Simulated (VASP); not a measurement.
# ZrSe2 (P-3m1) in VASP: further runs, part 2 of 2

VASP 6.6.1.

## Step 4: G0W0 quasiparticle levels, LDA

The input, POSCAR:

```
ZrSe2
1.0
    3.7980000000      0.0000000000      0.0000000000
   -1.8990000000      3.2891644836      0.0000000000
    0.0000000000      0.0000000000      6.1920000000
Zr Se
1 2
Direct
    0.0000000000      0.0000000000      0.0000000000
    0.6666666667      0.3333333333      0.7500000000
    0.3333333333      0.6666666667      0.2500000000
```

The input, INCAR.step1:

```
ALGO     = Normal         # electronic algorithm
EDIFF    = 1E-8           # SCF threshold, eV
ENCUT    = 450            # plane-wave cutoff, eV
ISMEAR   = 0              # smearing method
LASPH    = True           # aspherical terms in the spheres
LCHARG   = False          # write CHGCAR
LREAL    = False          # projectors in reciprocal space
LWAVE    = True           # write WAVECAR
NELM     = 60             # most SCF steps
PREC     = Accurate       # precision mode
SIGMA    = 0.01           # smearing width, eV
```

The input, INCAR.step2:

```
ALGO     = Exact          # electronic algorithm
EDIFF    = 1E-8           # SCF threshold, eV
ENCUT    = 450            # plane-wave cutoff, eV
ISMEAR   = 0              # smearing method
ISTART   = 1            
LASPH    = True           # aspherical terms in the spheres
LCHARG   = False          # write CHGCAR
LOPTICS  = True           # frequency-dependent dielectric function
LREAL    = False          # projectors in reciprocal space
LWAVE    = True           # write WAVECAR
NBANDS   = 354            # bands
NELM     = 1              # most SCF steps
PREC     = Accurate       # precision mode
SIGMA    = 0.01           # smearing width, eV
```

The input, INCAR.step3:

```
ALGO     = EVGW0          # electronic algorithm
EDIFF    = 1E-8           # SCF threshold, eV
ENCUT    = 450            # plane-wave cutoff, eV
ENCUTGW  = 120            # cutoff of the response function
ISMEAR   = 0              # smearing method
ISTART   = 1            
LASPH    = True           # aspherical terms in the spheres
LCHARG   = False          # write CHGCAR
LREAL    = False          # projectors in reciprocal space
LWAVE    = False          # write WAVECAR
NBANDS   = 354            # bands
NBANDSGW = 20           
NELMGW   = 1            
NOMEGA   = 48             # frequency points
PREC     = Accurate       # precision mode
PRECFOCK = Fast         
SIGMA    = 0.01           # smearing width, eV
```

The input, KPOINTS:

```
k-points
0
Gamma
  4 4 2
```

Potentials or basis: VASP PAW LDA potentials, release 64 (Zr_sv_GW, Se_GW).

On the command line:

```
cat potpaw_LDA.64/Zr_sv_GW/POTCAR potpaw_LDA.64/Se_GW/POTCAR > POTCAR
cp INCAR.step1 INCAR
mpirun -np 1 vasp_std > vasp.out
cp INCAR.step2 INCAR
mpirun -np 1 vasp_std > vasp.out
cp INCAR.step3 INCAR
mpirun -np 1 vasp_std > vasp.out
```

OUTCAR:

```text
EDIFF = 1E-8
   ENCUT = 450
   ENCUTGW = 120
   ISMEAR = 0
   ISTART = 1
   LASPH = True
   LREAL = False
   NELMGW = 1
   PREC = Accurate
   PRECFOCK = Fast

 ion  position               nearest neighbor table
   1  0.000  0.000  0.000-   2 2.68   3 2.68   2 2.68   3 2.68   2 2.68   3 2.68
   2  0.667  0.333  0.750-   1 2.68   1 2.68   1 2.68
   3  0.333  0.667  0.250-   1 2.68   1 2.68   1 2.68

  LATTYP: Found a hexagonal cell.
 ALAT       =     3.7980000000
 C/A-ratio  =     1.6303317536

  Lattice vectors:

 A1 = (   3.7980000000,   0.0000000000,   0.0000000000)
 A2 = (  -1.8990000000,   3.2891644836,   0.0000000000)
 A3 = (   0.0000000000,   0.0000000000,   6.1920000000)

Analysis of symmetry for initial positions (statically):
=====================================================================
 Subroutine PRICEL returns:
 Original cell was already a primitive cell.

 Routine SETGRP: Setting up the symmetry group for a
 hexagonal supercell.

 Subroutine GETGRP returns: Found 12 space group operations
 (whereof 12 operations were pure point group operations)
 out of a pool of 24 trial point group operations.

The static configuration has the point symmetry D_3d.

Analysis of symmetry for dynamics (positions and initial velocities):
=====================================================================
 Subroutine PRICEL returns:
 Original cell was already a primitive cell.

 Routine SETGRP: Setting up the symmetry group for a
 hexagonal supercell.

 Subroutine GETGRP returns: Found 12 space group operations
 (whereof 12 operations were pure point group operations)
 out of a pool of 24 trial point group operations.

The dynamic configuration has the point symmetry D_3d.

 Subroutine INISYM returns: Found 12 space group operations
[... 73 lines left out ...]
   PREC   = accura    normal or accurate (medium, high low for compatibility)
   ISTART =      1    job   : 0-new  1-cont  2-samecut
   ICHARG =      0    charge: 1-file 2-atom 10-const
   ISPIN  =      1    spin polarized calculation?
   LNONCOLLINEAR =      F non collinear calculations
   LSORBIT =      F    spin-orbit coupling
   LASPH  =      T    aspherical Exc in radial PAW
   ENCUT  =  450.0 eV  33.07 Ry    5.75 a.u.   6.57  6.57 10.71*2*pi/ulx,y,z
   NELM   =     60;   NELMIN=  2; NELMDL=  0     # of ELM steps
   EDIFF  = 0.1E-07   stopping-criterion for ELM
   LREAL  =      F    real-space projection
   EDIFFG = 0.1E-06   stopping-criterion for IOM
   NSW    =      0    number of steps for IOM
   IBRION =     -1    ionic relax: 0-MD 1-quasi-New 2-CG
   NFREE  =      0    steps in history (QN), initial steepest desc. (CG)
   ISIF   =      0    stress and relaxation
   ISYM   =      3    0-nonsym 1-usesym 2-fastsym
   POTIM  = 0.5000    time-step for ionic-motion
   TEBEG  =    0.0;   TEEND  =   0.0 temperature during run
   PSTRESS=    0.0 pullay stress
   NELECT =      24.0000    total number of electrons
   NUPDOWN=      -1.0000    fix difference up-down
   EMIN   =  10.00;   EMAX   =-10.00  energy-range for DOS
   EFERMI =   0.00;   METHOD = LEGACY
   ISMEAR =     0;   SIGMA  =   0.01  broadening in eV -4-tet -1-fermi 0-gaus
   EFERMI_NEDOS =   21; number of points for ismear=-14 and -15
   IALGO  =     38    algorithm
   IMIX   =      4    mixing-type and parameters
     AMIX     =   0.40;   BMIX     =  1.00
     AMIX_MAG =   1.60;   BMIX_MAG =  1.00
  volume/ion in A,a.u.               =      25.78       174.00
  Fermi-wavevector in a.u.,A,eV,Ry     =   1.108293  2.094371 16.712230  1.228314
  Thomas-Fermi vector in A             =   2.244819
   LORBIT       =      0    0 simple, 1 ext, 2 COOP (PROOUT), +10 PAW based schemes
   GGA     = CA    functional components
   LHFCALC =     T    Hartree Fock is set to
   PRECFOCK=fast      Normal, Fast or Accurate (Low or Medium for compatibility)
   ENCUT4O =  -1.0   cutoff for four orbital integrals eV
   NKREDX  =     1    reduce k-point grid by
   NKREDY  =     1    reduce k-point grid by
   NKREDZ  =     1    reduce k-point grid by
   AEXX    =    1.0000 exact exchange contribution
   HFSCREEN=    0.0000 screening length (either q_TF or 0.3 A-1)
   HFSCREENC=   0.0000 screening length for correlation (either q_TF or 0.3 A-1)
   ENCUTFOCK=  -1.0 apply spherical cutoff to Coloumb kernel
   IVDW    =     0    specifies the selected vdW correction
   LEPSILON=     F    determine dielectric tensor
   LRPA    =     F    only Hartree local field effects (RPA)
   LRPAFORCE           =     F    calculate RPA forces
   ENCUTGW             = 120.0    cutoff for response function in eV
   ENCUTGWSOFT         =  96.0    soft cutoff for Coulomb kernel in GW response function in eV
   ENCUTLF             =  -1.0    cutoff for local field effects
   NELMGW              =     1    number of iterations in solving QP/BSE equation
   NELMHF              =     1    number of iterations in the inner HF iteration
   NKREDLFX            =     1    NKREDLFY  =   1   NKREDLFZ  =   1
 non-spin polarized calculation
 Gauss-broadening in eV      SIGMA  =   0.01
  energy-cutoff  :      450.00
  volume of cell :       77.35
 maximum number of plane-waves:      1713
 NGX is ok and might be reduce to    28
  NGX = 16; NGY = 16; NGZ = 28
   NGX = 13   NGY = 13   NGZ = 21
 maximum number of plane-waves:       248
 NGX is ok and might be reduce to    14

 QP shifts <psi_nk| G(iteration)W_0 |psi_nk>: iteration 1
 for sc-GW calculations column KS-energies equals QP-energies in previous step
 and V_xc(KS)=  KS-energies - (<T + V_ion + V_H > + <T+V_H+V_ion>^1  + <V_x>^1)

 k-point   1 :       0.0000    0.0000    0.0000
  band No.  KS-energies  QP-energies   sigma(KS)   V_xc(KS)     V^pw_x(r,r')   Z            occupation Imag(sigma)

      1     -45.1351     -45.6979     -21.4965     -20.5327     -34.2068       0.5839       2.0000       1.7099
      2     -23.3486     -24.0178     -20.3772     -19.3558     -27.4776       0.6552       2.0000       0.9893
      3     -23.2194     -23.8953     -20.5288     -19.5063     -27.5265       0.6611       2.0000       0.8730
      4     -23.2194     -23.8953     -20.5288     -19.5063     -27.5265       0.6611       2.0000       0.8730
      5      -9.1014      -9.4827     -13.2559     -12.6956     -19.9116       0.6805       2.0000       1.6292
      6      -7.8338      -8.2019     -13.9393     -13.3957     -19.9820       0.6772       2.0000       1.2954
[... 167 lines left out ...]
      6      -7.9111      -8.2681     -13.9431     -13.4152     -20.0097       0.6762       2.0000       1.3014
[... 12 lines left out ...]
     19      11.5188      11.9685     -10.1365     -10.7140      -5.0847       0.7787       0.0000      -0.4998
     20      12.4018      12.7723      -8.9280      -9.4002      -4.0928       0.7848       0.0000      -0.4423
```

OUTCAR.step2:

```text
EDIFF = 1E-8
   ENCUT = 450
   ISMEAR = 0
   ISTART = 1
[... 758 lines left out ...]
  --------------------------------------------------------------------------------------------------------------
     0.00000    39.08858    39.08858    13.85037     0.00000     0.00000     0.00000
     2.36583   -15.03225   -15.03225     8.32157    -0.00000     0.00000    -0.00000
     4.73167     0.76521     0.76521     5.24440     0.00000     0.00000     0.00000
     7.09750    -0.94889    -0.94889     2.52069    -0.00000    -0.00000    -0.00000
     9.46334    -2.19822    -2.19822    -0.84325    -0.00000    -0.00000     0.00000
    11.82917     0.26275     0.26275    -0.43695    -0.00000    -0.00000     0.00000
[... 92 lines left out ...]
   231.85177     0.99134     0.99134     0.99192    -0.00000    -0.00000     0.00000
   234.21760     0.99152     0.99152     0.99209    -0.00000    -0.00000     0.00000
```

Wall time 6.3 min (1 thread of Intel Xeon 6975P-C (Granite Rapids), shared host); peak memory 0.89 GiB.

Results:

```yaml
Band_gap_on_the_k_mesh_mean-field_level: 0.24 eV, indirect (least direct gap 0.91 eV)
Quasiparticle_gap: 1.14 eV
Least_direct_quasiparticle_gap: 1.95 eV
```

Mean-field levels at points of the mesh, in eV from the valence-band top:
```
           k point  band 10  band 11  band 12  band 13  band 14  band 15
(0.00, 0.00, 0.00)    -0.05    -0.05     0.00     0.91     0.91     1.43
(0.50, 0.00, 0.00)    -2.53    -2.16    -1.37     0.45     2.37     2.71
(0.00, 0.00, 0.50)    -2.13    -0.21    -0.21     0.89     0.89     1.82
(0.50, 0.00, 0.50)    -2.56    -1.05    -0.98     0.24     2.37     2.69
```

Caveat: the k mesh is coarse (spacing up to 0.51 Å⁻¹), so the values aren't converged; screening cutoff and mesh are small and nothing is extrapolated, so the quasiparticle values aren't converged. A k mesh can miss the band edges.

## Step 5: Overview

| task | level | potentials or basis | k mesh | cutoff (eV) | smearing | ladder | cutoff of the response function | frequency points | empty bands | GW scheme | mesh quality | gap on the mesh (eV) |
| --- | --- | --- | --- | --- | --- | --- | --- | --- | --- | --- | --- | --- |
| band structure | r2SCAN | VASP PAW PBE potentials, release 64 (Zr_sv, Se) | 8 × 8 × 6 | 520 | gaussian 0.02 eV | gaps | - | - | - | - | not flagged | 0.68 |
| band structure | TB-mBJ | VASP PAW PBE potentials, release 64 (Zr_sv, Se) | 8 × 8 × 6 | 520 | gaussian 0.02 eV | gaps | - | - | - | - | not flagged | 0.81 |
| G0W0 quasiparticle levels | LDA | VASP PAW LDA potentials, release 64 (Zr_sv_GW, Se_GW) | 4 × 4 × 2 | 450 | gaussian 0.01 eV | - | 120 | 48 | 342 | G0W0 | coarse | - |

Alike in all rows: no spin polarisation; cell as given.

Caveats: some runs use coarse meshes; screening cutoff and mesh are small and nothing is extrapolated, so the quasiparticle values aren't converged (some runs).

Absolute energies hang on the potentials; compare differences alone.

## Step 6: Comparison with measurements

Step 2. A measured gap of ZrSe2 is 1.2 eV (indirect; quoted in “Stress-Tuned Optical Transitions in Layered 1T-MX2 (M= Hf, Zr, Sn; X= S, Se) Crystals”, 2022, arxiv:2210.12074); the calculated 0.67 eV misses it by -0.53 eV. Spin-orbit coupling on Se, Zr is left out. The value is that of r2SCAN, without temperature or zero-point motion.

Step 3. A measured gap of ZrSe2 is 1.2 eV (indirect; quoted in “Stress-Tuned Optical Transitions in Layered 1T-MX2 (M= Hf, Zr, Sn; X= S, Se) Crystals”, 2022, arxiv:2210.12074); the calculated 0.80 eV misses it by -0.40 eV. Spin-orbit coupling on Se, Zr is left out. The value is that of TB-mBJ, without temperature or zero-point motion.

Refining the calculation:

The output of one of the VASP runs behind these results (ZrSe2, GW on LDA, 4×4×2 mesh) holds a warning:

```
Automatic setting of frequency mesh for GW failed. Frequency mesh
properly not suitable for determining QP energies. Consider
increasing number of kpoints.
```

The frequency grid, with NOMEGA = 48 and OMEGAMAX left to VASP, is too coarse for a Kohn–Sham gap of 0.24 eV. By default VASP stretches the grid to reach the deepest valence level, and Zr_sv_GW holds deep semicore states, so few points are left for the transitions near the gap. The warning speaks of k-points, but it appears when OMEGAMAX/NOMEGA is more than about half the Kohn–Sham gap, and a denser frequency grid ends it on the same k mesh.

So the calculation was run again with these lines in the INCAR, all else as before:

```
NOMEGA = 272
OMEGAMAX = 30
```

The warning no longer appears. A third run, with NOMEGA = 416, tests whether that is enough.

|  | first run | second run | third run |
| --- | --- | --- | --- |
| quasiparticle gap (eV) | 1.14 | 0.93 | 0.92 |
| least direct quasiparticle gap (eV) | 1.95 | 1.72 | 1.70 |

The coarse grid made the gap 0.21 eV wider than the second run's. Refining further moves it by only 0.01 eV, so about 0.92 eV is the value to keep from these settings. The k mesh, the bands and the response cutoff are unchanged, so this says nothing about their convergence.

All runs used VASP 6.6.1, the later ones in a build with local bug fixes that don't change this comparison. The second took 6.6 min on one core of an Intel Xeon 6975P-C, on a shared host.
